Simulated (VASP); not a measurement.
# Vibrations of ZnO (zincite): a test of the settings, part 2 of 3

How far do the zone-centre frequencies of ZnO (zincite) depend on the numerical settings? The starting structure is a measured crystal structure from the Crystallography Open Database.

VASP 6.6.1.

### 2. Reference modes (continued)

Level of this step: LDA; plane waves and PAW (Zn, O) (VASP).

From OUTCAR (step 2):

```text
ion  position               nearest neighbor table
   1  0.667  0.333  0.000-   3 1.95   3 1.95   3 1.95   4 1.96
   2  0.333  0.667  0.500-   4 1.95   4 1.95   4 1.95   3 1.96
   3  0.333  0.667  0.879-   1 1.95   1 1.95   1 1.95   2 1.96
   4  0.667  0.333  0.379-   2 1.95   2 1.95   2 1.95   1 1.96

  LATTYP: Found a hexagonal cell.
 ALAT       =     3.1956798486
 C/A-ratio  =     1.6164651205

 Subroutine GETGRP returns: Found 12 space group operations
 (whereof  6 operations were pure point group operations)

The static configuration has the point symmetry C_3v.
 The point group associated with its full space group is C_6v.

 Found     76 irreducible k-points:

   k-points           NKPTS =     76   k-points in BZ     NKDIM =     76   number of bands    NBANDS=     24

   dimension x,y,z NGX =    24 NGY =   24 NGZ =   40
   dimension x,y,z NGXF=    48 NGYF=   48 NGZF=   80

   ENCUT  =  520.0 eV  38.22 Ry    6.18 a.u.   5.94  5.94  9.60*2*pi/ulx,y,z

   NELECT =      36.0000    total number of electrons

 k-points in reciprocal lattice and weights: Automatic mesh
   0.00000000  0.00000000  0.00000000       0.001
   0.08333333  0.00000000  0.00000000       0.007
   0.16666667  0.00000000  0.00000000       0.007
   0.25000000  0.00000000  0.00000000       0.007
   0.33333333  0.00000000  0.00000000       0.007
   0.41666667  0.00000000  0.00000000       0.007
   0.50000000  0.00000000  0.00000000       0.003
   0.08333333  0.08333333  0.00000000       0.007
   0.16666667  0.08333333  0.00000000       0.014
[...]
0.33333333  0.25000000  0.50000000       0.014
   0.33333333  0.33333333  0.50000000       0.002

 average (electrostatic) potential at core
       1 -36.7450       2 -36.7450       3 -74.0837       4 -74.0837

  Total        0.0063834      0.0063834      0.0054263      0.0000000     -0.0000000     -0.0000000
  in kB        0.2238607      0.2238607      0.1902946      0.0000000     -0.0000000     -0.0000000
  external PRESSURE =       0.2126720 kB  Pullay stress =       0.0000000 kB

  energy-cutoff  :      520.00
  volume of cell :       45.69
      direct lattice vectors                 reciprocal lattice vectors
     3.195679849  0.000000000  0.000000000     0.312922460  0.180665867  0.000000000
    -1.597839924  2.767539931  0.000000000     0.000000000  0.361331733  0.000000000
     0.000000000  0.000000000  5.165705012     0.000000000  0.000000000  0.193584418

 POSITION                                       TOTAL-FORCE (eV/Angst)
 -----------------------------------------------------------------------------------
      1.59784      0.92251      0.00139        -0.000000     -0.000000      0.001167
     -0.00000      1.84503      2.58424        -0.000000      0.000000      0.001167
     -0.00000      1.84503      4.53932         0.000000      0.000000     -0.001167
      1.59784      0.92251      1.95646        -0.000000     -0.000000     -0.001167
 -----------------------------------------------------------------------------------
    total drift:                                0.000001      0.000001     -0.000399

 MACROSCOPIC STATIC DIELECTRIC TENSOR (including local field effects in DFT)
 ------------------------------------------------------
           4.994579     0.000000     0.000000
           0.000000     4.994579     0.000000
           0.000000     0.000000     5.021242
 ------------------------------------------------------

 PIEZOELECTRIC TENSOR (including local field effects)  for field in x, y, z        (C/m^2)
          XX          YY          ZZ          XY          YZ          ZX
  --------------------------------------------------------------------------------
  x     0.00000     0.00000    -0.00000    -0.00000     0.00000     0.40393
  y     0.00000     0.00000     0.00000     0.00000     0.40393     0.00000
  z     0.37565     0.37565    -0.76555     0.00000     0.00000     0.00000

 BORN EFFECTIVE CHARGES (including local field effects) (in |e|, cummulative output)
 ---------------------------------------------------------------------------------
 ion    1
    1     2.07438     0.00000     0.00000
    2     0.00000     2.07438     0.00000
    3     0.00000     0.00000     2.13075
 ion    2
[... 17 lines left out ...]
      1.597840  0.922513  0.001389    -0.000000   -0.000000   -0.097068
     -0.000000  1.845027  2.584242     0.000000    0.000000    0.097068
     -0.000000  1.845027  4.539317     0.000000    0.000000   -0.700413
      1.597840  0.922513  1.956465    -0.000000   -0.000000    0.700413

   2 f  =   13.388216 THz    84.120640 2PiTHz  446.582803 cm-1    55.369186 meV
             X         Y         Z           dx          dy          dz
      1.597840  0.922513  0.001389     0.272804   -0.000002   -0.000000
     -0.000000  1.845027  2.584242    -0.272804    0.000002   -0.000000
     -0.000000  1.845027  4.539317    -0.652364    0.000004    0.000000
      1.597840  0.922513  1.956465     0.652364   -0.000004    0.000000

   3 f  =   13.388216 THz    84.120640 2PiTHz  446.582803 cm-1    55.369186 meV
             X         Y         Z           dx          dy          dz
      1.597840  0.922513  0.001389     0.000002    0.272804   -0.000000
     -0.000000  1.845027  2.584242    -0.000002   -0.272804   -0.000000
     -0.000000  1.845027  4.539317    -0.000004   -0.652364    0.000000
      1.597840  0.922513  1.956465     0.000004    0.652364    0.000000

   4 f  =   12.403320 THz    77.932360 2PiTHz  413.730233 cm-1    51.295988 meV
             X         Y         Z           dx          dy          dz
      1.597840  0.922513  0.001389     0.314173    0.000000    0.000000
     -0.000000  1.845027  2.584242     0.314173    0.000000    0.000000
     -0.000000  1.845027  4.539317    -0.633479   -0.000000   -0.000000
      1.597840  0.922513  1.956465    -0.633479   -0.000000   -0.000000

   5 f  =   12.403320 THz    77.932360 2PiTHz  413.730233 cm-1    51.295988 meV
             X         Y         Z           dx          dy          dz
      1.597840  0.922513  0.001389     0.000000   -0.314173   -0.000000
     -0.000000  1.845027  2.584242     0.000000   -0.314173   -0.000000
     -0.000000  1.845027  4.539317    -0.000000    0.633479    0.000000
      1.597840  0.922513  1.956465    -0.000000    0.633479    0.000000

   6 f  =   11.840756 THz    74.397667 2PiTHz  394.965119 cm-1    48.969412 meV
             X         Y         Z           dx          dy          dz
      1.597840  0.922513  0.001389    -0.000000   -0.000000    0.313235
     -0.000000  1.845027  2.584242    -0.000000   -0.000000    0.313235
     -0.000000  1.845027  4.539317     0.000000    0.000000   -0.633943
      1.597840  0.922513  1.956465     0.000000    0.000000   -0.633943

   7 f  =    7.839198 THz    49.255134 2PiTHz  261.487502 cm-1    32.420304 meV
             X         Y         Z           dx          dy          dz
      1.597840  0.922513  0.001389    -0.000000   -0.000000   -0.700413
     -0.000000  1.845027  2.584242     0.000000   -0.000000    0.700413
     -0.000000  1.845027  4.539317     0.000000    0.000000    0.097068
      1.597840  0.922513  1.956465    -0.000000    0.000000   -0.097068

   8 f  =    2.758171 THz    17.330102 2PiTHz   92.002696 cm-1    11.406875 meV
             X         Y         Z           dx          dy          dz
      1.597840  0.922513  0.001389     0.652364   -0.000087    0.000000
     -0.000000  1.845027  2.584242    -0.652364    0.000087    0.000000
     -0.000000  1.845027  4.539317     0.272804   -0.000037    0.000000
      1.597840  0.922513  1.956465    -0.272804    0.000037    0.000000

   9 f  =    2.758171 THz    17.330102 2PiTHz   92.002696 cm-1    11.406875 meV
             X         Y         Z           dx          dy          dz
      1.597840  0.922513  0.001389    -0.000087   -0.652364   -0.000000
     -0.000000  1.845027  2.584242     0.000087    0.652364   -0.000000
     -0.000000  1.845027  4.539317    -0.000037   -0.272804   -0.000000
      1.597840  0.922513  1.956465     0.000037    0.272804   -0.000000

  10 f/i=    0.005243 THz     0.032940 2PiTHz    0.174875 cm-1     0.021682 meV
             X         Y         Z           dx          dy          dz
      1.597840  0.922513  0.001389     0.000000    0.000000   -0.633943
     -0.000000  1.845027  2.584242     0.000000    0.000000   -0.633943
     -0.000000  1.845027  4.539317     0.000000    0.000000   -0.313235
      1.597840  0.922513  1.956465     0.000000    0.000000   -0.313235

  11 f/i=    0.012857 THz     0.080784 2PiTHz    0.428870 cm-1     0.053173 meV
             X         Y         Z           dx          dy          dz
      1.597840  0.922513  0.001389     0.629433   -0.071478    0.000000
     -0.000000  1.845027  2.584242     0.629433   -0.071478    0.000000
     -0.000000  1.845027  4.539317     0.312166   -0.035450    0.000000
      1.597840  0.922513  1.956465     0.312166   -0.035450    0.000000

  12 f/i=    0.012857 THz     0.080784 2PiTHz    0.428870 cm-1     0.053173 meV
             X         Y         Z           dx          dy          dz
      1.597840  0.922513  0.001389    -0.071478   -0.629433   -0.000000
     -0.000000  1.845027  2.584242    -0.071478   -0.629433   -0.000000
     -0.000000  1.845027  4.539317    -0.035450   -0.312166   -0.000000
      1.597840  0.922513  1.956465    -0.035450   -0.312166   -0.000000

 MACROSCOPIC STATIC DIELECTRIC TENSOR IONIC CONTRIBUTION
 ------------------------------------------------------
           4.205930    -0.000000    -0.000000
          -0.000000     4.205930    -0.000000
          -0.000000    -0.000000     4.880340
 ------------------------------------------------------

 ELASTIC MODULI CONTR FROM IONIC RELAXATION (kBar)
 Direction    XX          YY          ZZ          XY          YZ          ZX
 --------------------------------------------------------------------------------
 XX        -814.0717    314.4480    488.7038      0.0000      0.0000      0.0000
 YY         314.4480   -814.0717    488.7038     -0.0000     -0.0000     -0.0000
 ZZ         488.7038    488.7038   -956.0453     -0.0000     -0.0000     -0.0000
 XY           0.0000     -0.0000     -0.0000   -564.2598      0.0000      0.0000
 YZ           0.0000      0.0000     -0.0000      0.0000   -215.4633      0.0000
 ZX           0.0000     -0.0000     -0.0000      0.0000      0.0000   -213.5776
 --------------------------------------------------------------------------------

 PIEZOELECTRIC TENSOR IONIC CONTR  for field in x, y, z        (C/m^2)
          XX          YY          ZZ          XY          YZ          ZX
  --------------------------------------------------------------------------------
  x     0.00000    -0.00000    -0.00000    -0.00000     0.00000    -0.89183
  y    -0.00000    -0.00000    -0.00000     0.00000    -0.89576     0.00000
  z    -1.03897    -1.03897     2.03253     0.00000     0.00000     0.00000
```

Energies printed during the response cycles are not total energies of the cell.

Reference: the zone-centre modes are B1 (2) 554.9, E2 (2) 446.6, E1 413.7, A1 395.0, B1 (1) 261.5, E2 (1) 92.0 cm⁻¹.

### 3. Modes with a 6×6×4 mesh

Against step 2 the input has a 6×6×4 mesh.

INCAR

```
SYSTEM = ZnO
PREC = Accurate
ENCUT = 520
EDIFF = 1E-08
NELM = 100
ISMEAR = 0
SIGMA = 0.03
LREAL = .FALSE.
ALGO = Normal
GGA = CA
NBANDS = 24
LORBIT = 11
LWAVE = .FALSE.
LCHARG = .FALSE.
KPAR = 8
IBRION = 8
LEPSILON = .TRUE.
LPEAD = .TRUE.
ISIF = 2
```

POSCAR

```
ZnO
1.0
    3.1956798486      0.0000000000      0.0000000000
   -1.5978399243      2.7675399312      0.0000000000
    0.0000000000      0.0000000000      5.1657050116
Zn O
2 2
Direct
    0.6666666667      0.3333333333      0.0002688976
    0.3333333333      0.6666666667      0.5002688976
    0.3333333333      0.6666666667      0.8787411024
    0.6666666667      0.3333333333      0.3787411024
```

KPOINTS

```
Automatic mesh
0
Gamma
6 6 4
0 0 0
```

Potentials, in the order of the species: Zn and O (LDA family, release 64).

On the command line:

```
$ mpirun -np 8 vasp_std
```

The program printed:

```text
[banner, memory and clock lines left out]
running    8 mpi-ranks, on    1 nodes
[...]
[... a notice as in an earlier step ...]

 LDA part: xc-table for (Slater(with rela. corr.)+CA(PZ))
 , standard interpolation
 POSCAR, INCAR and KPOINTS ok, starting setup
[...]
entering main loop
       N       E                     dE             d eps       ncg     rms          rms(c)
DAV:   1     0.287606655923E+03    0.28761E+03   -0.18578E+04  1008   0.224E+03
DAV:   2     0.431328366053E+01   -0.28329E+03   -0.26957E+03  1080   0.434E+02
DAV:   3    -0.237877104137E+02   -0.28101E+02   -0.27881E+02  1192   0.142E+02
DAV:   4    -0.242296767831E+02   -0.44197E+00   -0.44178E+00  1088   0.187E+01
[...]
DAV:  16    -0.211563268152E+02    0.46215E-07   -0.87113E-08  1232   0.243E-03    0.548E-04
DAV:  17    -0.211563268019E+02    0.13343E-07   -0.10078E-08   600   0.231E-03    0.122E-04
DAV:  18    -0.211563268001E+02    0.17726E-08   -0.16952E-08   616   0.136E-03
   1 F= -.21156327E+02 E0= -.21156327E+02  d E =-.103400E-13
[...]
RMM:  13    -0.352910638268E+00    0.42956E-08    0.36325E-09  4298   0.192E-06    0.314E-07
 first order change of Fermi-energy   0.43345E-04
 force on displaced ion       3 direction 1 :  -9.059   0.000  -0.000
 Born effective charge ion    3 direction 1 :  -2.082  -0.002  -0.000
 Linear response progress:
  Degree of freedom:   4/  4
       N       E                     dE             d eps       ncg     rms          rms(c)
RMM:   1    -0.378198929730E+00   -0.37820E+00    0.57133E-01  2496   0.413E+00
RMM:   2    -0.369157396793E+00    0.90415E-02   -0.10864E-02  1618   0.109E+00    0.330E-01
RMM:   3    -0.370129469494E+00   -0.97207E-03   -0.13734E-03  1708   0.274E-01    0.167E-01
RMM:   4    -0.371208484813E+00   -0.10790E-02   -0.40346E-04  1673   0.132E-01    0.391E-02
[...]
RMM:  14    -0.371232827738E+00    0.49262E-07    0.14224E-09  1495   0.263E-06    0.434E-07
RMM:  15    -0.371232889019E+00   -0.61281E-07   -0.40539E-10  1356   0.165E-06    0.224E-07
RMM:  16    -0.371232840506E+00    0.48513E-07   -0.66778E-11   663   0.896E-07    0.611E-08
 first order change of Fermi-energy  -0.28530E+00
 force on displaced ion       3 direction 3 :   0.000  -0.000 -12.599
 Born effective charge ion    3 direction 3 :   0.000   0.000  -2.140
 Born effective charges drift removed
 Linear response finished
```

Run time: 61 s. Hardware: 8 MPI ranks of AMD EPYC 9R14 (Zen 4), shared host; peak memory 2.9 GiB.

Parts of OUTCAR (step 3):

```text
  Total        0.0079546      0.0079546     -0.0024684      0.0000000     -0.0000000      0.0000000
  in kB        0.2789603      0.2789603     -0.0865650      0.0000000     -0.0000000      0.0000000
  external PRESSURE =       0.1571186 kB  Pullay stress =       0.0000000 kB

 POSITION                                       TOTAL-FORCE (eV/Angst)
 -----------------------------------------------------------------------------------
      1.59784      0.92251      0.00139        -0.000000      0.000000      0.001182
     -0.00000      1.84503      2.58424         0.000000     -0.000000      0.001182
     -0.00000      1.84503      4.53932        -0.000000      0.000000     -0.001182
      1.59784      0.92251      1.95646         0.000000     -0.000000     -0.001182
 -----------------------------------------------------------------------------------
    total drift:                                0.000001      0.000001     -0.000394

 MACROSCOPIC STATIC DIELECTRIC TENSOR (including local field effects in DFT)
 ------------------------------------------------------
           4.799416    -0.000000    -0.000000
           0.000000     4.799416     0.000000
          -0.000000     0.000000     5.035712
 ------------------------------------------------------

 MACROSCOPIC STATIC DIELECTRIC TENSOR IONIC CONTRIBUTION
 ------------------------------------------------------
           4.253705    -0.000000     0.000000
          -0.000000     4.253705    -0.000000
           0.000000    -0.000000     4.935996
 ------------------------------------------------------

[... 1 part as in an earlier step ...]

[... 1 further part left out ...]
```

With a 6×6×4 mesh the modes are at the top B1 (2) 554.6, E2 (2) 446.5 cm⁻¹, at the bottom B1 (1) 261.5, E2 (1) 92.1 cm⁻¹, with 2 more of the listed ones between; the largest shift is -0.7 cm⁻¹, in E1, from the reference.

### 4. Modes with a cutoff of 400 eV

Against step 2 the input has ENCUT = 400.

Edit INCAR of step 3 so:

```diff
@@ -2,3 +2,3 @@
 PREC = Accurate
-ENCUT = 520
+ENCUT = 400
 EDIFF = 1E-08
```

POSCAR is that of step 3.

KPOINTS

```
Automatic mesh
0
Gamma
12 12 6
0 0 0
```

On the command line:

```
$ mpirun -np 8 vasp_std
```

The program printed:

```text
[... set-up lines as in an earlier step ...]
 entering main loop
       N       E                     dE             d eps       ncg     rms          rms(c)
DAV:   1     0.250005772148E+03    0.25001E+03   -0.15962E+04  3680   0.187E+03
DAV:   2    -0.137052449936E+01   -0.25138E+03   -0.23938E+03  4008   0.382E+02
DAV:   3    -0.238983172699E+02   -0.22528E+02   -0.22390E+02  4056   0.126E+02
DAV:   4    -0.242025406034E+02   -0.30422E+00   -0.30402E+00  4304   0.156E+01
[...]
DAV:  16    -0.211924359874E+02    0.37000E-07   -0.42434E-08  4272   0.171E-03    0.642E-04
DAV:  17    -0.211924359698E+02    0.17558E-07   -0.12607E-08  2360   0.232E-03    0.115E-04
DAV:  18    -0.211924359674E+02    0.24593E-08   -0.19855E-08  2448   0.151E-03
   1 F= -.21192436E+02 E0= -.21192436E+02  d E =-.620796E-15
 Linear response reoptimize wavefunctions to high precision
DAV:   1    -0.211924359650E+02    0.23592E-08   -0.21523E-09  1944   0.614E-04
DAV:   2    -0.211924359651E+02   -0.43656E-10   -0.28659E-10  1944   0.134E-04
 Linear response to external field (no local field effect), progress :
[...]
RMM:  14    -0.353341633515E+00    0.29568E-07   -0.23943E-09 16669   0.628E-06    0.965E-08
 first order change of Fermi-energy   0.19103E-03
 force on displaced ion       3 direction 1 :  -9.049   0.000   0.000
 Born effective charge ion    3 direction 1 :  -2.075   0.000   0.000
 Linear response progress:
  Degree of freedom:   4/  4
       N       E                     dE             d eps       ncg     rms          rms(c)
RMM:   1    -0.377034170529E+00   -0.37703E+00    0.58859E-01 10536   0.407E+00
RMM:   2    -0.369485338190E+00    0.75488E-02   -0.98116E-03  6597   0.108E+00    0.333E-01
RMM:   3    -0.370536664394E+00   -0.10513E-02   -0.14441E-03  7397   0.275E-01    0.168E-01
RMM:   4    -0.371638051897E+00   -0.11014E-02   -0.39723E-04  7048   0.127E-01    0.400E-02
[...]
RMM:  14    -0.371702256877E+00   -0.12781E-06   -0.69612E-10  7146   0.795E-06    0.831E-07
RMM:  15    -0.371702242705E+00    0.14173E-07    0.16882E-09  4696   0.620E-06    0.161E-07
RMM:  16    -0.371702237157E+00    0.55480E-08    0.32590E-10  3854   0.605E-06    0.632E-08
 first order change of Fermi-energy  -0.28691E+00
 force on displaced ion       3 direction 3 :  -0.000   0.000 -12.542
 Born effective charge ion    3 direction 3 :   0.000   0.000  -2.130
 Born effective charges drift removed
 Linear response finished
```

Elapsed: 3 min, on 8 MPI ranks; peak memory 6.3 GiB; 24 min of CPU time.

From OUTCAR (step 4):

```text
  Total       -1.3354640     -1.3354640     -1.3461562      0.0000000      0.0000000      0.0000000
  in kB      -46.8334360    -46.8334360    -47.2083991      0.0000000      0.0000000      0.0000000
  external PRESSURE =     -46.9584237 kB  Pullay stress =       0.0000000 kB

 POSITION                                       TOTAL-FORCE (eV/Angst)
 -----------------------------------------------------------------------------------
      1.59784      0.92251      0.00139        -0.000000     -0.000000      0.001016
     -0.00000      1.84503      2.58424         0.000000      0.000000      0.001016
     -0.00000      1.84503      4.53932         0.000000      0.000000     -0.001016
      1.59784      0.92251      1.95646        -0.000000      0.000000     -0.001016
 -----------------------------------------------------------------------------------
    total drift:                                0.000000      0.000001     -0.001740

 MACROSCOPIC STATIC DIELECTRIC TENSOR (including local field effects in DFT)
 ------------------------------------------------------
           4.995102     0.000000    -0.000000
           0.000000     4.995102     0.000000
           0.000000     0.000000     5.022611
 ------------------------------------------------------

 MACROSCOPIC STATIC DIELECTRIC TENSOR IONIC CONTRIBUTION
 ------------------------------------------------------
           4.212342    -0.000000     0.000000
          -0.000000     4.212342    -0.000000
           0.000000    -0.000000     4.812681
 ------------------------------------------------------

[... 1 part as in an earlier step ...]

[... 1 further part left out ...]
```

With a cutoff of 400 eV the modes are at the top B1 (2) 552.5, E2 (2) 445.8 cm⁻¹, at the bottom B1 (1) 264.6, E2 (1) 90.7 cm⁻¹, with 2 more of the listed ones between; the largest shift is +3.1 cm⁻¹, in B1 (1), from the reference.

### A fault in the set-up: too coarse a k mesh for the dielectric tensor

The dielectric tensor of the phonon run in step 3 comes from a 6×6×4 mesh. It converges far more slowly with the k mesh than the energy does, because the transitions with the least energy weigh most and often lie in a small part of the zone. VASP doesn't warn of that, so only denser meshes can show it.

The rerun has a denser mesh (without the modes, to save time). Changes to INCAR:

```diff
-IBRION = 8
```

KPOINTS:

```
Automatic mesh
0
Gamma
18 18 12
0 0 0
```

The runs of the test:

| run | k mesh | ε∞ xx | ε∞ zz | wall time |
| --- | --- | --- | --- | --- |
| first run | 6×6×4 | 4.799 | 5.036 | 61 s |
| the same again | 6×6×4 | 4.799 | 5.036 | 48 s |
| test | 9×9×6 | 4.932 | 5.046 | 41 s |
| test | 12×12×8 | 4.984 | 5.057 | 78 s |
| rerun | 18×18×12 | 5.016 | 5.067 | 3.7 min |

The last two rows agree within 0.032 in ε∞, so these results are converged in this setting to about that. The first run was on 8 MPI ranks of AMD EPYC 9R14 (Zen 4), shared host. The new runs used another build of VASP 6.6.1, on 16 MPI ranks of AMD EPYC (Zen 3) in a virtual machine, shared host.

The same test was made on these other runs of the study:

| run | quantity | first | rerun | wall time, on various hosts |
| --- | --- | --- | --- | --- |
| LDA phonon run, 12×12×6 mesh, ENCUT 520 eV, rerun on 24×24×12 | ε∞ xx | 4.995 | 5.022 | 3.9 min (8 ranks) → 11 min (16 ranks) |
|  | ε∞ zz | 5.021 | 5.068 |  |
| LDA phonon run, 12×12×6 mesh, ENCUT 400 eV (step 4), rerun on 24×24×12 | ε∞ xx | 4.995 | 5.024 | 3 min (8 ranks) → 5.4 min (16 ranks) |
|  | ε∞ zz | 5.023 | 5.070 |  |

ε∞ xx goes from 4.799 to 5.016 (+4.5 %). These values supersede the first ones. Other numbers and conclusions that rest on the first run may be off too.

(Part 2 of 3 ends here.)

[Lines on the potential files, build, host, timing and source positions are cut from VASP's logs without a mark.]

[Logs are printed without paths, hosts, clocks, repeated set-up lines and the standing remarks that a program may print on its own settings, such as how far it seeks lower states.]

[Hosts, paths, dates, database ids (printed as entryN), source tags and the programs' standing remarks are cut or masked in the printed files.]
